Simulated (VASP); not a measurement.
A run of VASP 6.6.1 is set up as follows.

Contents of INCAR:

```
SYSTEM = Si
  PREC = Accurate
  ENCUT = 520
  EDIFF = 1E-8
  ISMEAR = 0
  SIGMA = 0.01
  LREAL = .False.
  LASPH = .True.
  NELM = 60
  ALGO = Normal
  ISIF = 2
  LWAVE = .False.
  LCHARG = .False.
  METAGGA = R2SCAN
  LMIXTAU = .True.
  LCALCEPS = .True.
```

File KPOINTS:

```
regular mesh
0
Gamma
  6 6 6
  0 0 0
```

The input POSCAR:

```
Si
1.0
    0.0000000000      2.7493400846      2.7493400846
    2.7493400846      0.0000000000      2.7493400846
    2.7493400846      2.7493400846      0.0000000000
Si
2
Direct
    0.0000000000      0.0000000000      0.0000000000
    0.2500000000      0.2500000000      0.2500000000
```

Potentials or basis: VASP PAW PBE potentials, release 64 (Si).

Launch:

```console
$ cat potpaw_PBE.64/Si/POTCAR > POTCAR
$ mpirun -np 1 vasp_std > vasp.out
```

Question: What does it give for the electronic dielectric tensor (diagonal)?

Answer: 11.31.

Question: Predict the Born charges (mean of the diagonal).

Answer: Si +0.00 e.

Question: Estimate the band gap on the k mesh.

Answer: 0.97 eV, indirect (least direct gap 2.74 eV).

Electronic dielectric tensor:
```
11.31  0.00  0.00
 0.00 11.31  0.00
 0.00  0.00 11.31
```

Caveat: the cell differs from its parent crystal (strain +1.0%). A k mesh can miss the band edges.

Timing: the VASP run behind this (2 atoms in its input) needed 13 min of wall time on one MPI rank of Intel Xeon Platinum 8488C (Sapphire Rapids). The host was shared, so the time is rough.

A closer look at the VASP input:

The output of the VASP run above holds a warning:

```
One or more components of EFIELD_PEAD are too large for comfort. In
all probability, you are too near to the onset of Zener tunneling.
Possible SOLUTIONS:
) Choose a smaller electric field.
) Use a less dense grid of k-points.
```

The finite field is too strong for this gap and k mesh. Near the onset of Zener tunnelling the polarised state is no longer stable, and the response needn't be linear. A weaker field also needs a tight EDIFF, as the signal shrinks with it.

The run was repeated with this line in the INCAR, all else as before:

```
EFIELD_PEAD = 0.002 0.002 0.002
```

The warning no longer appears.

|  | first run | second run |
| --- | --- | --- |
| electronic dielectric constant, mean of the diagonal | 11.31 | 11.36 |

Here the values hardly move, which could only be known by checking.

Both runs used VASP 6.6.1, the later one in a build with local bug fixes. The second took 284 s on one core of an Intel Xeon 6975P-C, on a shared host.
